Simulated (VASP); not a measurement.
# Si (P6_3/mmc) in VASP: dielectric tensor with r2SCAN

Aim: the dielectric tensor of Si with r2SCAN.

Program: VASP 6.6.1. These are calculated values, not measurements. Logs are shortened: lines on timing, memory, paths and dates and some standing lists are left out, and cuts for length are marked.

### 1 The cell of the first run

It takes space group P6_3/mmc (No. 194, hexagonal). The conventional cell has a = 3.870 Å, b = 3.870 Å, c = 6.323 Å, α = 90.00°, β = 90.00°, γ = 120.00°. Si (site symmetry 3m) has 4 Si at 2.37 Å within 3.1 Å.

### 2 Dielectric tensor, r2SCAN (epitaxial xy strain +1.0%)

INCAR

```
ALGO = Normal
EDIFF = 1E-8
ENCUT = 520
ISIF = 2
ISMEAR = 0
LASPH = T
LCALCEPS = T
LCHARG = F
LMIXTAU = T
LREAL = F
LWAVE = F
METAGGA = R2SCAN
NELM = 60
PREC = Accurate
SIGMA = 0.01
```

KPOINTS

```
k-points
0
Gamma
  6 6 4
```

POSCAR

```
Si
1.0
    3.8704508546      0.0000000000      0.0000000000
   -1.9352254273      3.3519087641      0.0000000000
    0.0000000000      0.0000000000      6.3234054072
Si
4
Direct
    0.3333333333      0.6666666667     -0.0002296918
    0.6666666667      0.3333333333      0.4997703082
    0.3333333333      0.6666666667      0.3752296918
    0.6666666667      0.3333333333      0.8752296918
```

Potentials or basis: VASP PAW PBE potentials, release 64 (Si).

Started as:

```
cat potpaw_PBE.64/Si/POTCAR > POTCAR
mpirun -np 1 vasp_std > vasp.out
```

OUTCAR:

```text
EDIFF = 1E-8
   ENCUT = 520
   ISIF = 2
   ISMEAR = 0
   LASPH = T
   LREAL = F
   METAGGA = R2SCAN
   NELM = 60
   PREC = Accurate

 ion  position               nearest neighbor table
   1  0.333  0.667  1.000-   4 2.37   4 2.37   4 2.37   3 2.37
   2  0.667  0.333  0.500-   3 2.37   3 2.37   3 2.37   4 2.37
   3  0.333  0.667  0.375-   2 2.37   2 2.37   2 2.37   1 2.37
   4  0.667  0.333  0.875-   1 2.37   1 2.37   1 2.37   2 2.37

  LATTYP: Found a hexagonal cell.
 ALAT       =     3.8704508546
 C/A-ratio  =     1.6337645522

  Lattice vectors:

 A1 = (   3.8704508546,   0.0000000000,   0.0000000000)
 A2 = (  -1.9352254273,   3.3519087641,   0.0000000000)
 A3 = (   0.0000000000,   0.0000000000,   6.3234054072)

Analysis of symmetry for initial positions (statically):
=====================================================================
 Subroutine PRICEL returns:
 Original cell was already a primitive cell.

 Routine SETGRP: Setting up the symmetry group for a
 hexagonal supercell.

 Subroutine GETGRP returns: Found 24 space group operations
 (whereof  6 operations were pure point group operations)
 out of a pool of 24 trial point group operations.

The static configuration has the point symmetry C_3v.
 The point group associated with its full space group is D_6h.

Analysis of symmetry for dynamics (positions and initial velocities):
=====================================================================
 Subroutine PRICEL returns:
 Original cell was already a primitive cell.

 Routine SETGRP: Setting up the symmetry group for a
 hexagonal supercell.

 Subroutine GETGRP returns: Found 24 space group operations
 (whereof  6 operations were pure point group operations)
 out of a pool of 24 trial point group operations.

The dynamic configuration has the point symmetry C_3v.
 The point group associated with its full space group is D_6h.

 Subroutine INISYM returns: Found 24 space group operations
 (whereof  6 operations are pure point group operations),
 and found     1 'primitive' translations

----------------------------------------------------------------------------------------

                                     Primitive cell

  volume of cell :      82.0361

  direct lattice vectors                    reciprocal lattice vectors
     3.870450855  0.000000000  0.000000000     0.258367833  0.149168738  0.000000000
    -1.935225427  3.351908764  0.000000000     0.000000000  0.298337476  0.000000000
     0.000000000  0.000000000  6.323405407     0.000000000  0.000000000  0.158142636

  length of vectors
     3.870450855  3.870450855  6.323405407     0.298337476  0.298337476  0.158142636

  position of ions in fractional coordinates (direct lattice)
     0.333333333  0.666666667  0.999770308
     0.666666667  0.333333333  0.499770308
     0.333333333  0.666666667  0.375229692
     0.666666667  0.333333333  0.875229692

  ion indices of the primitive-cell ions
   primitive index   ion index
                 1           1
                 2           2
                 3           3
                 4           4

----------------------------------------------------------------------------------------

 KPOINTS: k-points

Automatic generation of k-mesh.
 Grid dimensions read from file:
 generate k-points for:    6    6    4

 Generating k-lattice:

  Cartesian coordinates                     Fractional coordinates (reciprocal lattice)
     0.043061305  0.024861456  0.000000000     0.166666667  0.000000000  0.000000000
     0.000000000  0.049722913  0.000000000     0.000000000  0.166666667  0.000000000
     0.000000000  0.000000000  0.039535659     0.000000000  0.000000000  0.250000000

  Length of vectors
     0.049722913  0.049722913  0.039535659

  Shift w.r.t. Gamma in fractional coordinates (k-lattice)
     0.000000000  0.000000000  0.000000000

 Subroutine IBZKPT returns following result:
 ===========================================
[... 47 lines left out ...]
   NSW    =      0    number of steps for IOM
   IBRION =     -1    ionic relax: 0-MD 1-quasi-New 2-CG
   NFREE  =      0    steps in history (QN), initial steepest desc. (CG)
   ISIF   =      2    stress and relaxation
   ISYM   =      2    0-nonsym 1-usesym 2-fastsym
   POTIM  = 0.5000    time-step for ionic-motion
   TEBEG  =    0.0;   TEEND  =   0.0 temperature during run
   PSTRESS=    0.0 pullay stress
   NELECT =      16.0000    total number of electrons
   NUPDOWN=      -1.0000    fix difference up-down
   EMIN   =  10.00;   EMAX   =-10.00  energy-range for DOS
   EFERMI =   0.00;   METHOD = LEGACY
   ISMEAR =     0;   SIGMA  =   0.01  broadening in eV -4-tet -1-fermi 0-gaus
   EFERMI_NEDOS =   21; number of points for ismear=-14 and -15
   IALGO  =     38    algorithm
   IMIX   =      4    mixing-type and parameters
     AMIX     =   0.40;   BMIX     =  1.00
     AMIX_MAG =   1.60;   BMIX_MAG =  1.00
  volume/ion in A,a.u.               =      20.51       138.40
  Fermi-wavevector in a.u.,A,eV,Ry     =   0.949394  1.794095 12.263602  0.901349
  Thomas-Fermi vector in A             =   2.077673
   LORBIT       =      0    0 simple, 1 ext, 2 COOP (PROOUT), +10 PAW based schemes
   METAGGA = R2SCAN    functional components
   LHFCALC =     F    Hartree Fock is set to
   AEXX    =    0.0000 exact exchange contribution
   IVDW    =     0    specifies the selected vdW correction
   LEPSILON=     F    determine dielectric tensor
   LRPA    =     F    only Hartree local field effects (RPA)
   LRPA       =     F
 non-spin polarized calculation
 Gauss-broadening in eV      SIGMA  =   0.01
  energy-cutoff  :      520.00
  volume of cell :       82.04
 maximum number of plane-waves:      2232
 NGX is ok and might be reduce to    30
   NGX = 15   NGY = 15   NGZ = 23

 Total electronic dipole moment: p[elc]=(    -0.00000     0.00000     0.00000 ) |e| Angst

 number of electron      16.0000000 magnetization

 Free energy of the ion-electron system (eV)
  ---------------------------------------------------
  ext. energy  EPLUGINS =         0.00000000
  ---------------------------------------------------
  free energy    TOTEN  =       -35.01304160 eV

  energy without entropy =      -35.01304160  energy(sigma->0) =      -35.01304160

 E-fermi :   5.7749     XC(G=0):  -9.7522

 val. band max:        5.7339095626   @ k =   0.0000   0.0000   0.0000
 cond. band min:   10000.0000000000   @ k =   0.0000   0.0000   0.0000
 fundamental gap:   9994.2660904374
 Fermi energy:         5.7748796826

 k-point     1 :       0.0000    0.0000    0.0000
  band No.  band energies     occupation
      1      -6.8723      2.00000
      2      -4.4535      2.00000
      3      -1.6494      2.00000
      4       4.1041      2.00000
      5       4.1041      2.00000
      6       5.4686      2.00000
      7       5.7339      2.00000
      8       5.7339      2.00000
      9   10000.0000      0.00000
     10   10000.0000      0.00000
     11   10000.0000      0.00000
     12   10000.0000      0.00000
[... 331 lines left out ...]
 k-point    24 :      -0.5000    0.5000    0.0000
  band No.  band energies     occupation
      1      -4.6429      2.00000
      2      -2.9905      2.00000
      3      -2.1082      2.00000
      4      -0.3771      2.00000
      5       0.9829      2.00000
      6       2.5388      2.00000
      7       2.7361      2.00000
      8       4.2570      2.00000
      9   10000.0000      0.00000
     10   10000.0000      0.00000
     11   10000.0000      0.00000
     12   10000.0000      0.00000

 [... further k-points ...]

------------------------ aborting loop because EDIFF is reached ----------------------------------------

            Ionic dipole moment: p[ion]=(     0.00000     0.00000    18.97022 ) |e| Angst

 Total electronic dipole moment: p[elc]=(    -0.00000    -0.00000     0.05015 ) |e| Angst

 MACROSCOPIC STATIC DIELECTRIC TENSOR (including local field effects)
 ------------------------------------------------------
          11.080509    -0.000000     0.000000
          -0.000000    11.080509     0.000000
           0.000000    -0.000000    12.063040
 ------------------------------------------------------

 PIEZOELECTRIC TENSOR (including local field effects) (e Angst)
          XX          YY          ZZ          XY          YZ          ZX
  --------------------------------------------------------------------------------
  x     0.00000     0.00000     0.00000    -0.00000     0.00000     0.00000
  y     0.00000    -0.00000     0.00000     0.00000     0.00000     0.00000
  z     0.00000    -0.00000     0.00000    -0.00000     0.00000     0.00000

 PIEZOELECTRIC TENSOR (including local field effects) (C/m^2)
          XX          YY          ZZ          XY          YZ          ZX
  --------------------------------------------------------------------------------
  x     0.00000     0.00000     0.00000    -0.00000     0.00000     0.00000
  y     0.00000    -0.00000     0.00000     0.00000     0.00000     0.00000
  z     0.00000    -0.00000     0.00000    -0.00000     0.00000     0.00000

 BORN EFFECTIVE CHARGES (including local field effects) (in |e|, cummulative output)
 ---------------------------------------------------------------------------------
 ion    1
    1    -0.00000     0.00000    -0.00000
    2     0.00000     0.00000    -0.00000
    3     0.00000     0.00000    -0.00000
 ion    2
    1    -0.00000     0.00000     0.00000
    2     0.00000    -0.00000     0.00000
    3     0.00000    -0.00000    -0.00000
 ion    3
    1     0.00000    -0.00000     0.00000
    2     0.00000     0.00000     0.00000
    3     0.00000    -0.00000     0.00000
 ion    4
    1     0.00000     0.00000    -0.00000
    2     0.00000    -0.00000    -0.00000
    3    -0.00000     0.00000     0.00000

  FORCE on cell =-STRESS in cart. coord.  units (eV):
  Direction    XX          YY          ZZ          XY          YZ          ZX
  --------------------------------------------------------------------------------------
  -------------------------------------------------------------------------------------
  Total       -1.2478189     -1.2478189     -0.1812365      0.0000000      0.0000000     -0.0000000
  in kB      -24.3701027    -24.3701027     -3.5395783      0.0000000      0.0000000     -0.0000000
  external PRESSURE =     -17.4265946 kB  Pullay stress =       0.0000000 kB

 VOLUME and BASIS-vectors are now :
 -----------------------------------------------------------------------------
  energy-cutoff  :      520.00
  volume of cell :       82.04
      direct lattice vectors                 reciprocal lattice vectors
     3.870450855  0.000000000  0.000000000     0.258367833  0.149168738  0.000000000
    -1.935225427  3.351908764  0.000000000     0.000000000  0.298337476  0.000000000
     0.000000000  0.000000000  6.323405407     0.000000000  0.000000000  0.158142636

 POSITION                                       TOTAL-FORCE (eV/Angst)
 -----------------------------------------------------------------------------------
     -0.00000      2.23461      6.32195        -0.000000      0.000000     -0.007039
      1.93523      1.11730      3.16025        -0.000000      0.000000     -0.007039
     -0.00000      2.23461      2.37273         0.000000      0.000000      0.007039
      1.93523      1.11730      5.53443         0.000000     -0.000000      0.007039
 -----------------------------------------------------------------------------------
    total drift:                               -0.000000      0.000000     -0.000000

  FREE ENERGIE OF THE ION-ELECTRON SYSTEM (eV)
  ---------------------------------------------------
  free  energy   TOTEN  =       -35.0130415968 eV

  energy  without entropy=      -35.0130415968  energy(sigma->0) =      -35.01304160
```

It took 22 min on 1 thread of Intel Xeon 6975P-C (Granite Rapids), shared host; peak memory 0.38 GiB.

Results:

* Band gap on the k mesh: 0.61 eV, indirect (least direct gap 1.19 eV)
* Electronic dielectric tensor (diagonal): 11.08, 11.08, 12.06
* Born charges (mean of the diagonal): Si +0.00 e

Levels at points of the mesh, in eV from the valence-band top:
```csv
k point,band 4,band 5,band 6,band 7,band 8,band 9,band 10,band 11,band 12
"(0.00, 0.00, 0.00)",-1.63,-1.63,-0.27,0.00,0.00,1.19,2.15,2.15,2.75
"(0.50, 0.00, 0.00)",-6.11,-4.75,-3.20,-3.00,-1.48,0.61,2.65,3.36,3.37
"(0.00, 0.00, 0.50)",-4.24,-1.00,-1.00,-1.00,-1.00,2.00,2.00,3.19,3.19
"(0.50, 0.00, 0.50)",-7.46,-2.52,-2.52,-2.46,-2.46,1.18,1.18,1.99,1.99
```

Electronic dielectric tensor:
```
11.08  0.00  0.00
 0.00 11.08  0.00
 0.00  0.00 12.06
```

Born effective charge tensors (e):
atom 1, Si
```
0.00 0.00 0.00
0.00 0.00 0.00
0.00 0.00 0.00
```
atom 2, Si
```
0.00 0.00 0.00
0.00 0.00 0.00
0.00 0.00 0.00
```
atom 3, Si
```
0.00 0.00 0.00
0.00 0.00 0.00
0.00 0.00 0.00
```
atom 4, Si
```
0.00 0.00 0.00
0.00 0.00 0.00
0.00 0.00 0.00
```

Dipole moments of the cell (e·Å, modulo the quantum; the electronic one includes what the last applied field induces): ionic 0.000, 0.000, 18.970; electronic 0.000, 0.000, 0.050

Caveat: the cell differs from its parent crystal (epitaxial xy strain +1.0%); the gap is small at this level, so the dielectric constant is sensitive to it; the PAW data sets were made with another functional, which shifts forces and pressure a little. A k mesh can miss the band edges.

Where the log of VASP gives a gap of about 10000 eV, its empty bands hold a placeholder energy. The results here don't use that gap.

A closer look at the VASP input:

There is a warning in the output of the VASP run above:

```
One or more components of EFIELD_PEAD are too large for comfort. In
all probability, you are too near to the onset of Zener tunneling.
Possible SOLUTIONS:
) Choose a smaller electric field.
) Use a less dense grid of k-points.
```

The finite field is too strong for this gap and k mesh. Near the onset of Zener tunnelling the polarised state is no longer stable, and the response needn't be linear. A weaker field also needs a tight EDIFF, as the signal shrinks with it.

The run was repeated with this line in the INCAR, all else as before:

```
EFIELD_PEAD = 0.002 0.002 0.002
```

The warning no longer appears.

|  | first run | second run |
| --- | --- | --- |
| electronic dielectric constant, mean of the diagonal | 11.41 | 11.54 |

With the change the dielectric constant rises by 0.13 (1.1 %). The weaker field's signal is nearer the noise of the electronic convergence, so the difference is a guide to the uncertainty rather than a correction.

Both runs used VASP 6.6.1, the later one in a build with local bug fixes that don't change this comparison. The second took 12 min on one core of an Intel Xeon 6975P-C, on a shared host.
